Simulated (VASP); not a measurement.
# As (grey arsenic): convergence with the k-mesh and precision settings

How sensitive are energy, pressure and forces of As (grey arsenic) to the k-mesh and precision settings? The series runs use PBEsol. The k-mesh tried: 2 2 2; 3 3 3; 4 4 4; 5 5 5; 6 6 6; 9 9 9; 11 11 11; 13 13 13. The precision settings tried: PREC = Low; PREC = Medium; PREC = Normal; PREC = Single; PREC = Accurate; LREAL = Auto; ADDGRID = .TRUE.; LASPH = .TRUE.. The atoms of the start are displaced at random from the sites of a R-3m cell.

Calculated with VASP 6.6.1; PBEsol; plane waves and PAW (As).

The database entry behind the starting cell differs from later determinations by our own check (old inner coordinate), so it need not match the best structure at ambient conditions.

### Step 1. Set-up

It takes space group P-1 (No. 2, triclinic). Conventional cell: a = 3.762 Å, b = 3.762 Å, c = 4.131 Å, α = 62.92°, β = 62.92°, γ = 60.00°. Nearest to As lie 3 As at 2.48 to 2.56 Å.

### Step 2. K-mesh: 2 2 2

The sum over the zone converges with the mesh, fast for insulators and slowly for metals. PBEsol restores the gradient expansion of exchange and is tuned for the cells of solids.

INCAR reads:

```
SYSTEM = As
PREC = Accurate
ENCUT = 400
EDIFF = 1E-06
NELM = 100
ISMEAR = -1
SIGMA = 0.05
LREAL = .FALSE.
ALGO = Normal
GGA = PS
NBANDS = 11
LORBIT = 11
LWAVE = .FALSE.
LCHARG = .FALSE.
NCORE = 2
ISIF = 2
```

POSCAR reads:

```
As
1.0
    1.8807968987      1.0858785957      3.5140619945
   -1.8807968987      1.0858785957      3.5140619945
    0.0000000000     -2.1717571915      3.5140619945
As
2
Direct
    0.7598200000      0.7727440000      0.7808240000
    0.2275240000      0.2275010000      0.2201290000
```

KPOINTS reads:

```
Automatic mesh
0
Gamma
2 2 2
0 0 0
```

PAW data sets: As (PBE family, release 64).

Run with:

```
$ mpirun -np 2 vasp_std
```

The program printed:

```text
[banner, memory and clock lines left out]
running    2 mpi-ranks, on    1 nodes
 distrk:  each k-point on    2 cores,    1 groups
 distr:  one band on    2 cores,    1 groups

 POSCAR found type information on POSCAR As
 POSCAR found :  1 types and       2 ions
|                                                                             |
|               ----> ADVICE to this user running VASP <----                  |
|                                                                             |
|     You enforced a specific xc type in the INCAR file but a different       |
|     [... a line on the potential file left out ...]
|     I HOPE YOU KNOW WHAT YOU ARE DOING!                                     |
|                                                                             |

 LDA part: xc-table for (Slater+PW92), standard interpolation
 POSCAR, INCAR and KPOINTS ok, starting setup
 FFT: planning ... GRIDC
 FFT: planning ... GRID_SOFT
 FFT: planning ... GRID
 WAVECAR not read
 entering main loop
       N       E                     dE             d eps       ncg     rms          rms(c)
DAV:   1     0.244029256139E+02    0.24403E+02   -0.38454E+03   176   0.627E+02
DAV:   2    -0.735506336393E+01   -0.31758E+02   -0.30515E+02   259   0.101E+02
DAV:   3    -0.836665257012E+01   -0.10116E+01   -0.99753E+00   218   0.201E+01
[... 5 lines left out ...]
DAV:   9    -0.824470681905E+01   -0.60492E-04   -0.14132E-04   206   0.662E-02    0.260E-02
DAV:  10    -0.824472543724E+01   -0.18618E-04   -0.45030E-05   200   0.372E-02    0.865E-03
DAV:  11    -0.824472570331E+01   -0.26607E-06   -0.46927E-06   215   0.136E-02
   1 F= -.82447257E+01 E0= -.82232647E+01  d E =-.429220E-01
```

Elapsed: 2.4 s, on 2 MPI ranks of AMD EPYC 7R43, shared host; peak memory 0.18 GiB.

The logs omit lines about the potential files and the build; timing stands in the text.

Parts of OUTCAR (step 2):

```text
ion  position               nearest neighbor table
   1  0.760  0.773  0.781-   2 2.48   2 2.51   2 2.56
   2  0.228  0.228  0.220-   1 2.48   1 2.51   1 2.56

  LATTYP: Found a trigonal (rhomboedric) cell.
[... 12 lines left out ...]

   dimension x,y,z NGX =    28 NGY =   28 NGZ =   28
   dimension x,y,z NGXF=    56 NGYF=   56 NGZF=   56

   ENCUT  =  400.0 eV  29.40 Ry    5.42 a.u.   6.74  6.74  6.74*2*pi/ulx,y,z

   NELECT =      10.0000    total number of electrons

 k-points in reciprocal lattice and weights: Automatic mesh
   0.00000000  0.00000000  0.00000000       0.125
   0.50000000  0.00000000 -0.00000000       0.125
   0.00000000  0.50000000 -0.00000000       0.125
  -0.00000000 -0.00000000  0.50000000       0.125
   0.50000000  0.50000000 -0.00000000       0.125
   0.50000000  0.00000000  0.50000000       0.125
   0.00000000  0.50000000  0.50000000       0.125
   0.50000000  0.50000000  0.50000000       0.125

 average (electrostatic) potential at core
       1 -49.3984       2 -49.3984

 E-fermi :   5.0915

 k-point     1 :       0.0000    0.0000    0.0000
  band No.  band energies     occupation
      1      -9.5150      2.00000
      2      -0.3278      2.00000
      3       2.8372      2.00000
      4       3.4679      2.00000
      5       3.6980      2.00000
      6       7.3004      0.00000
      7       8.2384      0.00000
      8       8.6040      0.00000
      9      12.0661      0.00000
     10      12.2926      0.00000
    ...

 k-point     2 :       0.5000    0.0000   -0.0000
  band No.  band energies     occupation
      1      -6.6104      2.00000
      2      -5.7638      2.00000
      3       2.6053      2.00000
      4       2.8471      2.00000
      5       4.9601      1.86533
      6       5.2244      0.13098
      7       5.7232      0.00001
      8       6.6493      0.00000
      9      14.2769      0.00000
     10      14.4366      0.00000
    ...

 k-point     3 :       0.0000    0.5000   -0.0000
  band No.  band energies     occupation
    ...
      2      -5.6215      2.00000
      3       2.6641      2.00000
      4       2.7948      2.00000
      5       5.0261      1.57432
      6       5.1439      0.51902
      7       5.6181      0.00005
      8       6.6945      0.00000
      9      14.2154      0.00000
     10      14.4729      0.00000
     11      16.9381      0.00000

  Total        4.2508823      3.0808097      2.5690685      0.3097148     -0.5261297     -0.2268472
  in kB      158.1633361    114.6282375     95.5877916     11.5236129    -19.5758026     -8.4403425
  external PRESSURE =     122.7931217 kB  Pullay stress =       0.0000000 kB

  energy-cutoff  :      400.00
  volume of cell :       43.06
      direct lattice vectors                 reciprocal lattice vectors
     1.880796899  1.085878596  3.514061995     0.265844760  0.153485544  0.094856987
    -1.880796899  1.085878596  3.514061995    -0.265844760  0.153485544  0.094856987
     0.000000000 -2.171757191  3.514061995     0.000000000 -0.306971087  0.094856987

 POSITION                                       TOTAL-FORCE (eV/Angst)
 -----------------------------------------------------------------------------------
     -0.02431     -0.03158      8.12939        -0.097606     -0.224321      2.329418
      0.00004      0.01604      2.37253         0.097606      0.224321     -2.329418
 -----------------------------------------------------------------------------------
    total drift:                                0.000001      0.000001      0.000000

  FREE ENERGIE OF THE ION-ELECTRON SYSTEM (eV)
  ---------------------------------------------------
  free  energy   TOTEN  =        -8.2447257033 eV

  energy  without entropy=       -8.2018036997  energy(sigma->0) =       -8.22326470

 total charge
# of ion       s       p       d       tot
------------------------------------------
    1        1.304   1.404   0.045   2.753
    2        1.304   1.404   0.045   2.753
--------------------------------------------------
tot          2.607   2.809   0.089   5.505

[... 3 further parts left out ...]
```

The gap is read on the k-mesh alone, so it is an upper bound where the band edges lie off the mesh. Spin-orbit coupling is off here; it would split degenerate levels. The PAW data sets were made with PBE, which is usual practice but a small mismatch for other functionals.

This step gave:

```
SCF cycles                     : 11
electrons                      : 10
bands                          : 11
irreducible k-points           : 8
symmetry operations            : 2
free energy (TOTEN)            : -8.245 eV
energy at zero smearing        : -8.223 eV
Fermi energy                   : 5.091 eV
pressure                       : 12.28 GPa
metallic                       : no
valence top at k               : 0, 0, 0.5
conduction bottom at k         : 0, 0, 0.5
least direct gap at k          : 0, 0, 0.5
gap on the k-mesh              : 0.04530 eV
least direct gap on the k-mesh : 0.04530 eV
```

The series starts at -4.1116 eV an atom and 12.28 GPa, after 11 cycles in 2.4 s.

### Step 3. K-mesh: 3 3 3

Edit INCAR of step 2 so:

```diff
@@ -14,3 +14,3 @@
 LCHARG = .FALSE.
-NCORE = 2
+KPAR = 2
 ISIF = 2
```

POSCAR is that of step 2.

KPOINTS reads:

```
Automatic mesh
0
Gamma
3 3 3
0 0 0
```

Run with:

```
$ mpirun -np 2 vasp_std
```

The program printed:

```text
[banner, memory and clock lines left out]
running    2 mpi-ranks, on    1 nodes
[...]
[... a notice as in an earlier step ...]

 LDA part: xc-table for (Slater+PW92), standard interpolation
 POSCAR, INCAR and KPOINTS ok, starting setup
[...]
entering main loop
       N       E                     dE             d eps       ncg     rms          rms(c)
DAV:   1     0.246264195130E+02    0.24626E+02   -0.36538E+03   308   0.619E+02
DAV:   2    -0.901754637730E+01   -0.33644E+02   -0.32336E+02   426   0.107E+02
DAV:   3    -0.103554187695E+02   -0.13379E+01   -0.13346E+01   365   0.221E+01
DAV:   4    -0.103622886060E+02   -0.68698E-02   -0.68691E-02   343   0.181E+00
[...]
DAV:   9    -0.103253977190E+02   -0.93207E-05   -0.61401E-05   344   0.551E-02    0.160E-02
DAV:  10    -0.103253988344E+02   -0.11154E-05   -0.64503E-06   311   0.156E-02    0.321E-03
DAV:  11    -0.103253987822E+02    0.52116E-07   -0.52179E-07   157   0.399E-03
   1 F= -.10325399E+02 E0= -.10325398E+02  d E =-.805213E-06
```

Wall time 3.8 s (2 MPI ranks); peak memory 0.23 GiB; 6.4 s of CPU time.

From OUTCAR (step 3):

```text
  Total        1.1231527      0.6889571     -1.1197889      0.1338670     -0.3826940     -0.2143812
  in kB       41.7893416     25.6341504    -41.6641874      4.9808149    -14.2389632     -7.9765214
  external PRESSURE =       8.5864348 kB  Pullay stress =       0.0000000 kB

 POSITION                                       TOTAL-FORCE (eV/Angst)
 -----------------------------------------------------------------------------------
     -0.02431     -0.03158      8.12939         0.137558      0.229702      0.063769
      0.00004      0.01604      2.37253        -0.137558     -0.229702     -0.063769
 -----------------------------------------------------------------------------------
    total drift:                                0.000001      0.000001      0.000000

  FREE ENERGIE OF THE ION-ELECTRON SYSTEM (eV)
  ---------------------------------------------------
  free  energy   TOTEN  =       -10.3253987822 eV

  energy  without entropy=      -10.3253979770  energy(sigma->0) =      -10.32539838

[... 1 part as in an earlier step ...]

[... 2 further parts left out ...]
[key lines of the parts left out:]
E-fermi :   5.2255
```

Against the run before the energy moves by -1051.07 meV an atom and the pressure by -11.42 GPa, after 11 cycles in 3.8 s.

### Step 4. K-mesh: 4 4 4

INCAR is that of step 3.

POSCAR is that of step 3.

KPOINTS reads:

```
Automatic mesh
0
Gamma
4 4 4
0 0 0
```

Run with:

```
$ mpirun -np 2 vasp_std
```

The program printed:

```text
[... set-up lines as in an earlier step ...]
 entering main loop
       N       E                     dE             d eps       ncg     rms          rms(c)
DAV:   1     0.237742927647E+02    0.23774E+02   -0.37643E+03   800   0.621E+02
DAV:   2    -0.897708933987E+01   -0.32751E+02   -0.31492E+02  1052   0.105E+02
DAV:   3    -0.102998096982E+02   -0.13227E+01   -0.13190E+01   979   0.226E+01
DAV:   4    -0.103058850400E+02   -0.60753E-02   -0.60726E-02   921   0.178E+00
[...]
DAV:   8    -0.102730929044E+02   -0.45488E-04   -0.38084E-04   900   0.133E-01    0.146E-02
DAV:   9    -0.102730983169E+02   -0.54126E-05   -0.99253E-06   965   0.227E-02    0.873E-03
DAV:  10    -0.102730984218E+02   -0.10484E-06   -0.14852E-06   627   0.737E-03
   1 F= -.10273098E+02 E0= -.10270576E+02  d E =-.504544E-02
```

The job ended after 6.4 s (2 MPI ranks; peak memory 0.23 GiB; 12 s of CPU time).

Parts of OUTCAR (step 4):

```text
  Total        0.6579400      0.2877425     -0.7892292      0.0990879     -0.2979683     -0.1620670
  in kB       24.4800928     10.7060865    -29.3649936      3.6867803    -11.0865607     -6.0300570
  external PRESSURE =       1.9403952 kB  Pullay stress =       0.0000000 kB

 POSITION                                       TOTAL-FORCE (eV/Angst)
 -----------------------------------------------------------------------------------
     -0.02431     -0.03158      8.12939         0.096492      0.184033      0.072490
      0.00004      0.01604      2.37253        -0.096492     -0.184033     -0.072490
 -----------------------------------------------------------------------------------
    total drift:                                0.000001      0.000001      0.000000

  FREE ENERGIE OF THE ION-ELECTRON SYSTEM (eV)
  ---------------------------------------------------
  free  energy   TOTEN  =       -10.2730984218 eV

  energy  without entropy=      -10.2680529795  energy(sigma->0) =      -10.27057570

[... 1 part as in an earlier step ...]

[... 2 further parts left out ...]
[key lines of the parts left out:]
E-fermi :   4.9507
```

Against the run before the energy moves by +27.41 meV an atom and the pressure by -0.66 GPa, after 10 cycles in 6.4 s.

### Step 5. K-mesh: 5 5 5

INCAR is that of step 4.

POSCAR is that of step 4.

KPOINTS reads:

```
Automatic mesh
0
Gamma
5 5 5
0 0 0
```

Run with:

```
$ mpirun -np 2 vasp_std
```

The program printed:

```text
[... set-up lines as in an earlier step ...]
 entering main loop
       N       E                     dE             d eps       ncg     rms          rms(c)
DAV:   1     0.232339271422E+02    0.23234E+02   -0.36445E+03  1386   0.612E+02
DAV:   2    -0.900061814080E+01   -0.32235E+02   -0.30971E+02  1898   0.106E+02
DAV:   3    -0.102762955955E+02   -0.12757E+01   -0.12681E+01  1713   0.221E+01
DAV:   4    -0.102820366907E+02   -0.57411E-02   -0.57398E-02  1565   0.172E+00
[...]
DAV:   8    -0.102503692112E+02   -0.46398E-04   -0.20833E-04  1572   0.976E-02    0.150E-02
DAV:   9    -0.102503766372E+02   -0.74260E-05   -0.81344E-06  1608   0.194E-02    0.699E-03
DAV:  10    -0.102503763524E+02    0.28477E-06   -0.12070E-06  1044   0.609E-03
   1 F= -.10250376E+02 E0= -.10247654E+02  d E =-.544452E-02
```

The job ended after 9.8 s (2 MPI ranks; peak memory 0.25 GiB).

OUTCAR, selected parts (step 5):

```text
  Total        0.3786318      0.0941794     -0.5172834      0.1161514     -0.3258210     -0.1847871
  in kB       14.0878196      3.5041492    -19.2466576      4.3216655    -12.1228789     -6.8754074
  external PRESSURE =      -0.5515629 kB  Pullay stress =       0.0000000 kB

 POSITION                                       TOTAL-FORCE (eV/Angst)
 -----------------------------------------------------------------------------------
     -0.02431     -0.03158      8.12939         0.117671      0.206575     -0.097768
      0.00004      0.01604      2.37253        -0.117671     -0.206575      0.097768
 -----------------------------------------------------------------------------------
    total drift:                                0.000001      0.000001      0.000000

  FREE ENERGIE OF THE ION-ELECTRON SYSTEM (eV)
  ---------------------------------------------------
  free  energy   TOTEN  =       -10.2503763524 eV

  energy  without entropy=      -10.2449318348  energy(sigma->0) =      -10.24765409

[... 1 part as in an earlier step ...]

[... 2 further parts left out ...]
[key lines of the parts left out:]
E-fermi :   5.4211
```

Against the run before the energy moves by +11.46 meV an atom and the pressure by -0.25 GPa, after 10 cycles in 9.8 s.

### Step 6. K-mesh: 6 6 6

INCAR is that of step 5.

POSCAR is that of step 5.

KPOINTS reads:

```
Automatic mesh
0
Gamma
6 6 6
0 0 0
```

Run with:

```
$ mpirun -np 2 vasp_std
```

The program printed:

```text
[... set-up lines as in an earlier step ...]
 entering main loop
       N       E                     dE             d eps       ncg     rms          rms(c)
DAV:   1     0.238071138174E+02    0.23807E+02   -0.36076E+03  2464   0.609E+02
DAV:   2    -0.890941518243E+01   -0.32717E+02   -0.31354E+02  3283   0.105E+02
DAV:   3    -0.102617551670E+02   -0.13523E+01   -0.13477E+01  3032   0.224E+01
DAV:   4    -0.102680948056E+02   -0.63396E-02   -0.63390E-02  2787   0.179E+00
[...]
DAV:   8    -0.102344496504E+02   -0.34561E-04   -0.21875E-04  2791   0.976E-02    0.200E-02
DAV:   9    -0.102344608501E+02   -0.11200E-04   -0.19606E-05  2825   0.286E-02    0.821E-03
DAV:  10    -0.102344602987E+02    0.55132E-06   -0.18195E-06  1963   0.755E-03
   1 F= -.10234460E+02 E0= -.10233485E+02  d E =-.194968E-02
```

The job ended after 16 s (2 MPI ranks; peak memory 0.28 GiB).

Parts of OUTCAR (step 6):

```text
  Total        0.3178200      0.0777165     -0.2938870      0.0776816     -0.3153350     -0.1769600
  in kB       11.8251863      2.8916103    -10.9347051      2.8903126    -11.7327273     -6.5841818
  external PRESSURE =       1.2606972 kB  Pullay stress =       0.0000000 kB

 POSITION                                       TOTAL-FORCE (eV/Angst)
 -----------------------------------------------------------------------------------
     -0.02431     -0.03158      8.12939         0.142195      0.232624     -0.183782
      0.00004      0.01604      2.37253        -0.142195     -0.232624      0.183782
 -----------------------------------------------------------------------------------
    total drift:                                0.000001      0.000001      0.000000

  FREE ENERGIE OF THE ION-ELECTRON SYSTEM (eV)
  ---------------------------------------------------
  free  energy   TOTEN  =       -10.2344602987 eV

  energy  without entropy=      -10.2325106187  energy(sigma->0) =      -10.23348546

[... 1 part as in an earlier step ...]

[... 2 further parts left out ...]
[key lines of the parts left out:]
E-fermi :   5.3319
```

Against the run before the energy moves by +7.08 meV an atom and the pressure by +0.18 GPa, after 10 cycles in 16 s.

### Step 7. K-mesh: 9 9 9

INCAR is that of step 6.

POSCAR is that of step 6.

KPOINTS reads:

```
Automatic mesh
0
Gamma
9 9 9
0 0 0
```

Run with:

```
$ mpirun -np 2 vasp_std
```

The program printed:

```text
[... set-up lines as in an earlier step ...]
 entering main loop
       N       E                     dE             d eps       ncg     rms          rms(c)
DAV:   1     0.229100046757E+02    0.22910E+02   -0.36718E+03  8062   0.614E+02
DAV:   2    -0.896519494393E+01   -0.31875E+02   -0.30541E+02 11289   0.104E+02
DAV:   3    -0.102315200179E+02   -0.12663E+01   -0.12614E+01  9806   0.217E+01
DAV:   4    -0.102376138141E+02   -0.60938E-02   -0.60932E-02  9200   0.171E+00
[...]
DAV:   8    -0.102019353252E+02   -0.10530E-04   -0.38905E-04  9170   0.127E-01    0.251E-02
DAV:   9    -0.102019501318E+02   -0.14807E-04   -0.37350E-05  9345   0.378E-02    0.110E-02
DAV:  10    -0.102019495207E+02    0.61112E-06   -0.27030E-06  8915   0.941E-03
   1 F= -.10201950E+02 E0= -.10201152E+02  d E =-.159459E-02
```

Wall time 50 s (2 MPI ranks); peak memory 0.39 GiB.

From OUTCAR (step 7):

```text
  Total        0.2879517      0.0673305     -0.1626777      0.0751379     -0.3247946     -0.1810172
  in kB       10.7138691      2.5051778     -6.0527785      2.7956676    -12.0846900     -6.7351403
  external PRESSURE =       2.3887562 kB  Pullay stress =       0.0000000 kB

 POSITION                                       TOTAL-FORCE (eV/Angst)
 -----------------------------------------------------------------------------------
     -0.02431     -0.03158      8.12939         0.139489      0.236391     -0.285607
      0.00004      0.01604      2.37253        -0.139489     -0.236391      0.285607
 -----------------------------------------------------------------------------------
    total drift:                                0.000001      0.000001      0.000000

  FREE ENERGIE OF THE ION-ELECTRON SYSTEM (eV)
  ---------------------------------------------------
  free  energy   TOTEN  =       -10.2019495207 eV

  energy  without entropy=      -10.2003549324  energy(sigma->0) =      -10.20115223

[... 1 part as in an earlier step ...]

[... 2 further parts left out ...]
[key lines of the parts left out:]
E-fermi :   5.3222
```

Against the run before the energy moves by +16.17 meV an atom and the pressure by +0.11 GPa, after 10 cycles in 50 s.

### Rerun: a gap that belongs to the k points

The gap of the single point in step 2 is read on a 2×2×2 mesh. That only samples the bands. Where the band edges lie between the points the gap comes out too wide, and bands that touch or cross can seem to have a gap. VASP doesn't warn of that.

Below, "first run" is the single point in step 2. The reruns are single points on the cell at which that run ended, with a narrow smearing, on meshes that are multiples of six and so hold the zone's halves and thirds. Changes from the first run's INCAR to the rerun's:

```diff
-ISMEAR = -1
+ISMEAR = 0
-SIGMA = 0.05
+SIGMA = 0.01
+KPAR = 2
```

The rerun's KPOINTS:

```
Automatic mesh
0
Gamma
18 18 18
0 0 0
```

KPAR sets how the ranks divide the work, and VASP may round the number of bands up to suit it. Started by `mpirun -np 4 vasp_std`, the last run ends with:

```text
DAV:   8    -0.101902251045E+02   -0.32409E-05   -0.44129E-04 73165   0.134E-01    0.256E-02
DAV:   9    -0.101902403855E+02   -0.15281E-04   -0.38418E-05 75469   0.386E-02    0.120E-02
DAV:  10    -0.101902401354E+02    0.25006E-06   -0.23390E-06 64654   0.894E-03
   1 F= -.10190240E+02 E0= -.10190234E+02  d E =-.114419E-04
```

The runs side by side ("none" means an overlap, or a gap under 0.02 eV):

| run | k mesh | gap (eV) | wall time |
| --- | --- | --- | --- |
| first run | 2×2×2 | 0.045 | 2.4 s on 2 ranks |
| the same again | 2×2×2 | 0.045 | 1.3 s on 2 ranks |
| test | 12×12×12 | none | 74 s on 2 ranks |
| rerun | 18×18×18 | none | 2.5 min on 4 ranks |

The first run was on 2 MPI ranks of AMD EPYC 7R43 (Zen 3), shared host. The later ones used another build of VASP 6.6.1, on AMD EPYC (Zen 3 and Zen 4) in virtual machines on shared hosts, so their times compare only roughly.

The gap of 0.045 eV came from the sampling. With PBEsol, this cell of As has none above 0.02 eV: its bands overlap, touch or nearly touch, so at this level it is a metal or semimetal for practical purposes. Where the text above gives it a gap or calls it not metallic, that holds for the sampled points alone. Any other gap in this study is an upper bound in the same way, and wasn't redone in this section.

(Part 1 of 3 ends here.)

[Lines on the potential files, build, host, timing and source positions are cut from VASP's logs without a mark.]

[Logs are printed without paths, hosts, clocks, repeated set-up lines and the standing remarks that a program may print on its own settings, such as how far it seeks lower states.]

[Hosts, paths, dates, database ids (printed as entryN), source tags and the programs' standing remarks are cut or masked in the printed files.]

[In band tables of VASP the shares of atoms and orbitals are scaled to a sum of 1 inside the atoms' spheres.]
